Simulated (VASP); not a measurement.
# Sb in VASP: notebook

Sb is run at these levels: LDA, PBE; tasks: single point, relaxation of cell and atoms.

Program: VASP 6.6.1. These are calculated values, not measurements. Logs are shortened: lines on timing, memory, paths and dates and some standing lists are left out, and cuts for length are marked.

### Step 1. The cell of the first run

The cell holds a slab with vacuum, 4 atoms: a = 5.129 Å, b = 4.240 Å, c = 29.022 Å, α = 90.00°, β = 90.00°, γ = 90.00°.

### Step 2. Single point, LDA

INCAR

```
SYSTEM = Sb
ALGO = Normal ; DIPOL = 0.5 0.5 0.327
EDIFF = 1E-6 ; ENCUT = 520
GGA = CA ; IDIPOL = 3
ISIF = 2 ; ISMEAR = 0
LASPH = .True. ; LCHARG = .False.
LDIPOL = .True. ; LREAL = .False.
LWAVE = .False. ; NBANDS = 18
NELM = 80 ; PREC = Accurate
SIGMA = 0.01
```

KPOINTS

```
k-points
0
Gamma
  6 6 1
  0 0 0
```

POSCAR

```
Sb
1.0
    5.1294278169      0.0000000000      0.0000000000
    0.0000000000      4.2400752000      0.0000000000
    0.0000000000      0.0000000000     29.0216962420
Sb
4
Direct
    0.0594220751      0.0000000000      0.3752152672
    0.4405779249      0.5000000000      0.3752152672
    0.5594220751      0.5000000000      0.2794673482
    0.9405779249      0.0000000000      0.2794673482
```

Potentials or basis: VASP PAW LDA potentials, release 64 (Sb).

Started as:

```console
> cat potpaw_LDA.64/Sb/POTCAR > POTCAR
> mpirun -np 1 vasp_std > vasp.out
```

OUTCAR:

```text
SYSTEM = Sb
   EDIFF = 1E-6
   ENCUT = 520
   GGA = CA
   ISIF = 2
   ISMEAR = 0
   LASPH = .True.
   LREAL = .False.
   NELM = 80
   PREC = Accurate

 ion  position               nearest neighbor table
   1  0.059  0.000  0.375-   4 2.84   2 2.88   2 2.88
   2  0.441  0.500  0.375-   3 2.84   1 2.88   1 2.88
   3  0.559  0.500  0.279-   2 2.84   4 2.88   4 2.88
   4  0.941  0.000  0.279-   1 2.84   3 2.88   3 2.88

  LATTYP: Found a simple orthorhombic cell.
 ALAT       =     4.2400752000
 B/A-ratio  =     1.2097492556
 C/A-ratio  =     6.8446182846

  Lattice vectors:

 A1 = (   0.0000000000,  -4.2400752000,   0.0000000000)
 A2 = (   5.1294278169,   0.0000000000,   0.0000000000)
 A3 = (   0.0000000000,   0.0000000000,  29.0216962420)

Analysis of symmetry for initial positions (statically):
=====================================================================
 Subroutine PRICEL returns:
 Original cell was already a primitive cell.

 Routine SETGRP: Setting up the symmetry group for a
 simple orthorhombic supercell.

 Subroutine GETGRP returns: Found  8 space group operations
 (whereof  2 operations were pure point group operations)
 out of a pool of  8 trial point group operations.

The static configuration has the point symmetry C_1h.
 The point group associated with its full space group is D_2h.

Analysis of symmetry for dynamics (positions and initial velocities):
=====================================================================
 Subroutine PRICEL returns:
 Original cell was already a primitive cell.

 Routine SETGRP: Setting up the symmetry group for a
 simple orthorhombic supercell.

 Subroutine GETGRP returns: Found  8 space group operations
 (whereof  2 operations were pure point group operations)
 out of a pool of  8 trial point group operations.

The dynamic configuration has the point symmetry C_1h.
 The point group associated with its full space group is D_2h.

 Subroutine INISYM returns: Found  8 space group operations
 (whereof  2 operations are pure point group operations),
 and found     1 'primitive' translations

----------------------------------------------------------------------------------------

                                     Primitive cell

  volume of cell :     631.1975

  direct lattice vectors                    reciprocal lattice vectors
     5.129427817  0.000000000  0.000000000     0.194953518  0.000000000  0.000000000
[... 90 lines left out ...]
   TEBEG  =    0.0;   TEEND  =   0.0 temperature during run
   PSTRESS=    0.0 pullay stress
   NELECT =      20.0000    total number of electrons
   NUPDOWN=      -1.0000    fix difference up-down
   EMIN   =  10.00;   EMAX   =-10.00  energy-range for DOS
   EFERMI =   0.00;   METHOD = LEGACY
   ISMEAR =     0;   SIGMA  =   0.01  broadening in eV -4-tet -1-fermi 0-gaus
   EFERMI_NEDOS =   21; number of points for ismear=-14 and -15
   IALGO  =     38    algorithm
   IMIX   =      4    mixing-type and parameters
     AMIX     =   0.40;   BMIX     =  1.00
     AMIX_MAG =   1.60;   BMIX_MAG =  1.00
  volume/ion in A,a.u.               =     157.80      1064.88
  Fermi-wavevector in a.u.,A,eV,Ry     =   0.518040  0.978953  3.651330  0.268365
  Thomas-Fermi vector in A             =   1.534742
   LORBIT       =      0    0 simple, 1 ext, 2 COOP (PROOUT), +10 PAW based schemes
   GGA     = CA    functional components
   LHFCALC =     F    Hartree Fock is set to
   AEXX    =    0.0000 exact exchange contribution
   IVDW    =     0    specifies the selected vdW correction
   LEPSILON=     F    determine dielectric tensor
   LRPA    =     F    only Hartree local field effects (RPA)
 non-spin polarized calculation
 Gauss-broadening in eV      SIGMA  =   0.01
  energy-cutoff  :      520.00
  volume of cell :      631.20
 maximum number of plane-waves:     17055
 NGX is ok and might be reduce to    40
   NGX = 19   NGY = 15   NGZ =107

 dipolmoment           0.000000      0.000000     -0.000067 electrons x Angstroem

 number of electron      20.0000001 magnetization

 dipolmoment           0.000000      0.000000      0.000001 electrons x Angstroem

 Free energy of the ion-electron system (eV)
  ---------------------------------------------------
  ext. energy  EPLUGINS =         0.00000000
  ---------------------------------------------------
  free energy    TOTEN  =       -18.30871740 eV

  energy without entropy =      -18.30871740  energy(sigma->0) =      -18.30871740

 E-fermi :  -2.2441     XC(G=0):  -2.3535

 val. band max:       -2.3376986593   @ k =   0.3333   0.0000   0.0000
 cond. band min:      -1.8205666041   @ k =   0.0000   0.0000   0.0000
 fundamental gap:      0.5171320553
 Fermi energy:        -2.2440836536

 k-point     1 :       0.0000    0.0000    0.0000
  band No.  band energies     occupation
      1     -14.1945      2.00000
      2     -12.4421      2.00000
      3     -10.1867      2.00000
      4      -7.7668      2.00000
      5      -6.1813      2.00000
      6      -5.5349      2.00000
[... 313 lines left out ...]
      5      -6.4545      2.00000
      6      -6.4545      2.00000
[... 10 lines left out ...]
     17       3.0069      0.00000
     18       3.0069      0.00000

------------------------ aborting loop because EDIFF is reached ----------------------------------------

 vacuum level on the upper side and lower side of the slab       (xc-potential included)        -0.006        -0.006

  FORCE on cell =-STRESS in cart. coord.  units (eV):
  Direction    XX          YY          ZZ          XY          YZ          ZX
  --------------------------------------------------------------------------------------
  -------------------------------------------------------------------------------------
  Total       -2.1004110     -1.6238465     -0.5781756      0.0000000      0.0000000      0.0000000
  in kB       -5.3315021     -4.1218320     -1.4675910      0.0000000      0.0000000      0.0000000
  external PRESSURE =      -3.6403084 kB  Pullay stress =       0.0000000 kB

 VOLUME and BASIS-vectors are now :
 -----------------------------------------------------------------------------
  energy-cutoff  :      520.00
  volume of cell :      631.20
      direct lattice vectors                 reciprocal lattice vectors
     5.129427817  0.000000000  0.000000000     0.194953518  0.000000000  0.000000000
     0.000000000  4.240075200  0.000000000     0.000000000  0.235844874  0.000000000
     0.000000000  0.000000000 29.021696242     0.000000000  0.000000000  0.034456980

 POSITION                                       TOTAL-FORCE (eV/Angst)
 -----------------------------------------------------------------------------------
      0.30480      0.00000     10.88938        -0.076819     -0.000000     -0.103300
      2.25991      2.12004     10.88938         0.076819      0.000000     -0.103300
      2.86952      2.12004      8.11062        -0.076819     -0.000000      0.103300
      4.82463      0.00000      8.11062         0.076819     -0.000000      0.103300
 -----------------------------------------------------------------------------------
    total drift:                                0.000000     -0.000000      0.000006

  FREE ENERGIE OF THE ION-ELECTRON SYSTEM (eV)
  ---------------------------------------------------
  free  energy   TOTEN  =       -18.3087173957 eV

  energy  without entropy=      -18.3087173957  energy(sigma->0) =      -18.30871740

 vacuum level on the upper side and lower side of the slab         2.139         2.139
```

OSZICAR:

```text
N       E                     dE             d eps       ncg     rms          rms(c)
DAV:   1     0.124243147189E+03    0.12424E+03   -0.49631E+03   576   0.700E+02
DAV:   2    -0.324689143082E+01   -0.12749E+03   -0.12151E+03   884   0.120E+02
DAV:   3    -0.180180373249E+02   -0.14771E+02   -0.14691E+02   778   0.485E+01
[... 13 lines left out ...]
DAV:  17    -0.183087070866E+02   -0.29478E-04   -0.15680E-06   576   0.313E-03    0.404E-04
DAV:  18    -0.183087133348E+02   -0.62482E-05   -0.12851E-07   618   0.106E-03    0.194E-04
DAV:  19    -0.183087162802E+02   -0.29454E-05   -0.55442E-08   484   0.658E-04    0.123E-04
DAV:  20    -0.183087172934E+02   -0.10132E-05   -0.10833E-08   530   0.351E-04    0.484E-05
DAV:  21    -0.183087173957E+02   -0.10226E-06    0.15306E-09   404   0.126E-04
   1 F= -.18308717E+02 E0= -.18308717E+02  d E =-.272638E-41
```

It took 1.9 min on 1 thread of Intel Xeon 6975P-C (Granite Rapids), shared host; peak memory 0.5 GiB.

Results:

- Free energy: -18.3087 eV
- Largest force: 0.129 eV/Å
- Band gap on the k mesh: 0.52 eV, indirect (least direct gap 0.64 eV)

Forces in eV/Å, atoms in the order of the input:
```
Sb  -0.077  0.000 -0.103
Sb   0.077  0.000 -0.103
Sb  -0.077  0.000  0.103
Sb   0.077  0.000  0.103
```

Caveat: spin-orbit coupling is left out, which moves the levels of the heavy elements.

### Step 3. Relaxation of cell and atoms, PBE

This run uses another cell than the first one, of 111.18 Å³/atom, 0.705 times its volume.

INCAR

```
PREC     = Accurate       # precision mode
ENCUT    = 600            # plane-wave cutoff, eV
EDIFF    = 1E-7           # SCF threshold, eV
ISMEAR   = -1             # smearing method
SIGMA    = 0.02           # smearing width, eV
LREAL    = F              # projectors in reciprocal space
LASPH    = T              # aspherical terms in the spheres
NELM     = 100            # most SCF steps
ALGO     = Normal         # electronic algorithm
ISIF     = 3              # what is computed and relaxed
LWAVE    = F              # write WAVECAR
LCHARG   = F              # write CHGCAR
LDIPOL   = T            
IDIPOL   = 3            
DIPOL    = 0.5 0.5 0.500
GGA      = PE             # functional
IBRION   = 2              # ionic algorithm
NSW      = 80             # ionic steps
EDIFFG   = -0.005         # ionic threshold
```

KPOINTS

```
regular mesh
0
Gamma
  4 6 1
```

POSCAR

```
Sb
1.0
    5.6938709000      0.0000000000      0.0000000000
    0.0000000000      4.1106970400      0.0000000000
    0.0000000000      0.0000000000     19.0000000000
Sb
4
Direct
    0.0900000000      0.0000000000      0.5687065295
    0.4100000000      0.5000000000      0.5687065295
    0.5900000000      0.5000000000      0.4312934705
    0.9100000000      0.0000000000      0.4312934705
```

Potentials or basis: VASP PAW PBE potentials, release 64 (Sb).

Started as:

```console
> cat potpaw_PBE.64/Sb/POTCAR > POTCAR
> mpirun -np 1 vasp_std > vasp.out
```

OUTCAR:

```text
PREC = Accurate
   ENCUT = 600
   EDIFF = 1E-7
   ISMEAR = -1
   LREAL = F
   LASPH = T
   NELM = 100
   ISIF = 3
   GGA = PE
   IBRION = 2
   NSW = 80
   EDIFFG = -0.005

 ion  position               nearest neighbor table
   1  0.090  0.000  0.569-   2 2.75   2 2.75   4 2.80
   2  0.410  0.500  0.569-   1 2.75   1 2.75   3 2.80
   3  0.590  0.500  0.431-   4 2.75   4 2.75   2 2.80
   4  0.910  0.000  0.431-   3 2.75   3 2.75   1 2.80

  LATTYP: Found a simple orthorhombic cell.
 ALAT       =     4.1106970400
 B/A-ratio  =     1.3851351351
 C/A-ratio  =     4.6220871582

  Lattice vectors:

 A1 = (   0.0000000000,  -4.1106970400,   0.0000000000)
 A2 = (   5.6938709000,   0.0000000000,   0.0000000000)
 A3 = (   0.0000000000,   0.0000000000,  19.0000000000)

Analysis of symmetry for initial positions (statically):
=====================================================================
 Subroutine PRICEL returns:
 Original cell was already a primitive cell.

 Routine SETGRP: Setting up the symmetry group for a
 simple orthorhombic supercell.

 Subroutine GETGRP returns: Found  8 space group operations
 (whereof  4 operations were pure point group operations)
 out of a pool of  8 trial point group operations.

The static configuration has the point symmetry C_2h.
 The point group associated with its full space group is D_2h.

Analysis of symmetry for dynamics (positions and initial velocities):
=====================================================================
 Subroutine PRICEL returns:
 Original cell was already a primitive cell.

 Routine SETGRP: Setting up the symmetry group for a
 simple orthorhombic supercell.

 Subroutine GETGRP returns: Found  8 space group operations
 (whereof  4 operations were pure point group operations)
 out of a pool of  8 trial point group operations.

The dynamic configuration has the point symmetry C_2h.
 The point group associated with its full space group is D_2h.

 Subroutine INISYM returns: Found  8 space group operations
[... 140 lines left out ...]

  FORCE on cell =-STRESS in cart. coord.  units (eV):
  Direction    XX          YY          ZZ          XY          YZ          ZX
  --------------------------------------------------------------------------------------
  -------------------------------------------------------------------------------------
  Total        4.9911743      4.7821273      3.3124698      0.0000000      0.0000000      0.0000000
  in kB       17.9819437     17.2288000     11.9339941      0.0000000      0.0000000      0.0000000
  external PRESSURE =      15.7149126 kB  Pullay stress =       0.0000000 kB
[... 99 lines left out ...]
  energy  without entropy=      -15.9849779394  energy(sigma->0) =      -15.98497794

 dipolmoment           0.000000      0.000000     -0.000000 electrons x Angstroem

[... ionic steps 4 to 29 ...]

--------------------------------------- Ionic step       30  -------------------------------------------

 number of electron      19.9999999 magnetization

------------------------ aborting loop because EDIFF is reached ----------------------------------------
[... 75 lines left out ...]
 number of electron      19.9999999 magnetization

 dipolmoment          -0.000000      0.000000     -0.000000 electrons x Angstroem

 Free energy of the ion-electron system (eV)
  ---------------------------------------------------
  ext. energy  EPLUGINS =         0.00000000
  ---------------------------------------------------
  free energy    TOTEN  =       -16.20989647 eV

  energy without entropy =      -16.20989637  energy(sigma->0) =      -16.20989642

 E-fermi :  -0.7287     XC(G=0):  -3.4086

 val. band max:       -0.9898601111   @ k =   0.0000   0.0000   0.0000
 cond. band min:      -0.4674845103   @ k =   0.0000   0.0000   0.0000
 fundamental gap:      0.5223756007
 Fermi energy:        -0.7286768936

 k-point     1 :       0.0000    0.0000    0.0000
  band No.  band energies     occupation
      1     -12.7099      2.00000
      2     -10.8665      2.00000
      3      -8.5028      2.00000
      4      -6.1526      2.00000
      5      -4.7228      2.00000
      6      -4.0393      2.00000
      7      -3.7969      2.00000
      8      -2.4978      2.00000
      9      -2.3872      2.00000
     10      -0.9899      2.00000
     11      -0.4675      0.00000
     12       1.0591      0.00000
     13       1.4735      0.00000
     14       2.0169      0.00000
[... 175 lines left out ...]
      3      -8.8159      2.00000
      4      -8.8159      2.00000
      5      -5.4014      2.00000
      6      -5.4014      2.00000
      7      -4.2679      2.00000
      8      -4.2679      2.00000
      9      -2.5939      2.00000
     10      -2.5939      2.00000
     11       1.4017      0.00000
     12       1.4017      0.00000
     13       3.1614      0.00000
     14       3.1614      0.00000

------------------------ aborting loop because EDIFF is reached ----------------------------------------

 vacuum level on the upper side and lower side of the slab       (xc-potential included)        -0.007        -0.007

  FORCE on cell =-STRESS in cart. coord.  units (eV):
  Direction    XX          YY          ZZ          XY          YZ          ZX
  --------------------------------------------------------------------------------------
  -------------------------------------------------------------------------------------
  Total        0.0132506     -0.0010569      0.0164070      0.0000000      0.0000000      0.0000000
  in kB        0.0509129     -0.0040609      0.0630409      0.0000000      0.0000000      0.0000000
  external PRESSURE =       0.0366310 kB  Pullay stress =       0.0000000 kB
[... 19 lines left out ...]
  FREE ENERGIE OF THE ION-ELECTRON SYSTEM (eV)
  ---------------------------------------------------
  free  energy   TOTEN  =       -16.2098964740 eV

  energy  without entropy=      -16.2098963742  energy(sigma->0) =      -16.20989642

 reached required accuracy - stopping structural energy minimisation

 vacuum level on the upper side and lower side of the slab         3.170         3.170
```

Run time: 23 min. Hardware: 1 thread of Intel Xeon 6975P-C (Granite Rapids), shared host; peak memory 0.64 GiB.

What came out:

```
Free energy                            : -16.2099 eV
Relaxed cell                           : a = 4.753 Å, b = 4.406 Å, c = 19.911 Å, α = 90.00°, β = 90.00°, γ = 90.00°
Space group after relaxing (to 0.05 Å) : Pmna (No. 53)
Energy gained by relaxing              : 131.4 meV/atom
Ionic steps                            : 32
Largest force after relaxing           : 0.004 eV/Å
Band gap on the k mesh                 : 0.52 eV, direct
```

Forces on the atoms (eV/Å):
```
Sb  -0.003  0.000  0.003
Sb   0.003  0.000  0.003
Sb  -0.003  0.000 -0.003
Sb   0.003  0.000 -0.003
```

The path:
| step | energy change (eV) | largest force (eV/Å) | pressure (GPa) | volume (Å³) |
| --- | --- | --- | --- | --- |
| 1 | 0.0000 | 1.5008 | 1.57 | 444.71 |
| 2 | -0.1454 | 0.5023 | -0.98 | 518.60 |
| 3 | -0.3008 | 0.2122 | -0.13 | 484.95 |
| 4 | -0.3008 | 0.2332 | -0.11 | 484.12 |
| 5 | -0.3231 | 0.2343 | -0.12 | 480.87 |
| 6 | -0.3365 | 0.3346 | -0.13 | 475.39 |
| 7 | -0.3503 | 0.2771 | -0.10 | 471.01 |
| 8 | -0.3783 | 0.1128 | -0.01 | 457.98 |
| 9 | -0.3724 | 0.1809 | 0.29 | 432.42 |
| 10 | -0.3861 | 0.0029 | 0.11 | 447.36 |
| 11 | -0.4143 | 0.0705 | 0.03 | 445.71 |
| 12 | -0.4645 | 0.2325 | -0.15 | 439.73 |
| 13 | -0.4754 | 0.2939 | -0.21 | 436.25 |
| 14 | -0.4940 | 0.2027 | -0.21 | 433.17 |
| 15 | -0.5167 | 0.0371 | -0.19 | 427.27 |
| 16 | -0.4920 | 0.2978 | -0.06 | 414.50 |
| 17 | -0.5206 | 0.0537 | -0.17 | 424.38 |
| 18 | -0.5208 | 0.0681 | -0.16 | 423.83 |
| 19 | -0.5231 | 0.0530 | -0.08 | 421.39 |
| 20 | -0.5240 | 0.0657 | 0.01 | 419.10 |
| 21 | -0.5240 | 0.0699 | 0.02 | 418.72 |
| 22 | -0.5246 | 0.0574 | 0.02 | 418.57 |
| 23 | -0.5254 | 0.0224 | 0.00 | 418.12 |
| 24 | -0.5254 | 0.0163 | 0.00 | 418.02 |
| 25 | -0.5255 | 0.0062 | 0.00 | 418.01 |
| 26 | -0.5255 | 0.0065 | 0.00 | 418.01 |
| 27 | -0.5256 | 0.0054 | 0.00 | 417.92 |
| 28 | -0.5256 | 0.0026 | -0.01 | 417.63 |
| 29 | -0.5256 | 0.0067 | -0.01 | 417.04 |
| 30 | -0.5257 | 0.0037 | -0.01 | 417.33 |
| 31 | -0.5257 | 0.0101 | 0.01 | 416.61 |
| 32 | -0.5257 | 0.0042 | 0.00 | 416.98 |

Final structure:
```
CELL_PARAMETERS angstrom
4.75330 0.00000 0.00000
0.00000 4.40591 0.00000
0.00000 0.00000 19.91075
ATOMIC_POSITIONS crystal
Sb 0.04265 0.00000 0.57085
Sb 0.45735 0.50000 0.57085
Sb 0.54265 0.50000 0.42915
Sb 0.95735 0.00000 0.42915
```

Caveat: spin-orbit coupling is left out, which moves the levels of the heavy elements.

Refining the calculation:

A setting needs another look in one of the VASP runs behind these results (Sb, PBE, 4×6×1 mesh). ISIF = 3 relaxes the whole cell, including the vector across the vacuum. That length has no physical value to relax to, so the relaxed volume means nothing, and if the vacuum shrinks the periodic images begin to interact. Only the in-plane vectors should relax.

So the calculation was run again with this line in the INCAR, and nothing else changed:

```
LATTICE_CONSTRAINTS = .TRUE. .TRUE. .FALSE.
```

|  | first run | second run |
| --- | --- | --- |
| length of the vector across the vacuum (Å) | 19.911 | 19.000 |
| relaxed length of the first cell vector (Å) | 4.753 | 4.751 |
| relaxed length of the second cell vector (Å) | 4.406 | 4.405 |
| gap on the k mesh (eV) | 0.52 | 0.52 |

The first run's third vector and volume are artefacts of the relaxation. The in-plane vectors agree to 0.002 Å, so those stand.

Both runs used VASP 6.6.1, the later one in a build with local bug fixes that don't change this comparison. The second took 39 min on one core of an Intel Xeon 6975P-C, on a shared host.
